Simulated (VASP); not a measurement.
Crystal: Cu.

```
CELL_PARAMETERS angstrom
0.00000 1.78500 1.78500
1.78500 0.00000 1.78500
1.78500 1.78500 0.00000
ATOMIC_POSITIONS crystal
Cu 0.00000 0.00000 0.00000
```

| Quantity | Value |
| --- | --- |
| Program | VASP 6.6.1 |
| Task | relaxation of cell and atoms |
| Functional | PBE |
| Potentials or basis | VASP PAW PBE potentials, recommended |
| Cutoff | 230 eV |
| k mesh | 20 × 20 × 20 |
| Occupations | methfessel-paxton, width 0.1 eV |
| Spin | no spin polarisation |

At the start: pressure -91.8 GPa; volume 11.37 Å³/atom.

**Question.** Where does the relaxation end?

**Answer.** After 19 steps the energy has fallen by 445.7 meV/atom and the volume is 9.83 Å³/atom (-13.6 %); space group Fm-3m (No. 225).

Step by step:
```tsv
step	energy change (eV)	largest force (eV/Å)	pressure (GPa)	volume (Å³)
1	0.0000	0.0000	-91.81	11.37
2	24.3398	0.0000	3034.27	3.66
3	-0.4433	0.0000	-6.67	9.94
4	-0.4449	0.0000	-3.94	9.89
5	-0.4457	0.0000	0.41	9.82
6	-0.4456	0.0000	-1.15	9.85
7	-0.4456	0.0000	-1.16	9.85
8	-0.4456	0.0000	-1.04	9.85
9	-0.4456	0.0000	-1.02	9.85
10	-0.4456	0.0000	-0.98	9.85
11	-0.4456	0.0000	-0.90	9.85
12	-0.4456	0.0000	-0.77	9.85
13	-0.4456	0.0000	-0.49	9.85
14	-0.4456	0.0000	-0.88	9.85
15	-0.4456	0.0000	-0.74	9.85
16	-0.4457	0.0000	-0.62	9.84
17	-0.4457	0.0000	-0.24	9.84
18	-0.4457	0.0000	0.59	9.82
19	-0.4457	0.0000	0.08	9.83
```

Final structure:
```
Cu
1.0
     0.00000    1.70037    1.70037
     1.70037    0.00000    1.70037
     1.70037    1.70037    0.00000
Cu
1
Direct
  0.00000 0.00000 0.00000
```

The PBE cell relaxation behind this needed 50 s on one MPI rank of Intel Xeon Platinum 8559C (Emerald Rapids). Launch command: `mpirun -np 1 vasp_std > vasp.out`. The host was shared with other jobs.

Refining the calculation:

There is a fault in the input of the VASP run above. ENCUT = 230 eV lies below the default cutoff (ENMAX) of the Cu potential. An incomplete basis shows most in the stress, where it acts as a false pressure (Pulay stress), and so also in a relaxed cell. The usual choice for stresses is about 1.3 times the largest ENMAX.

The run was repeated with this line in the INCAR, and nothing else changed:

```
ENCUT = 390
```

|  | first run | second run |
| --- | --- | --- |
| relaxed volume per atom (Å³) | 9.83 | 11.96 |
| relaxed length of the first cell vector (Å) | 2.405 | 2.567 |

With the change the relaxed volume per atom grows by 2.13 Å³ (22 %). As far as this setting goes, the second run's values are the better ones. The other settings and the input cell are as before, and weren't tested.

Both runs used VASP 6.6.1, the later one in a build with local bug fixes that don't change this comparison. The second took 18 s on one core of an Intel Xeon 6975P-C, on a shared host.
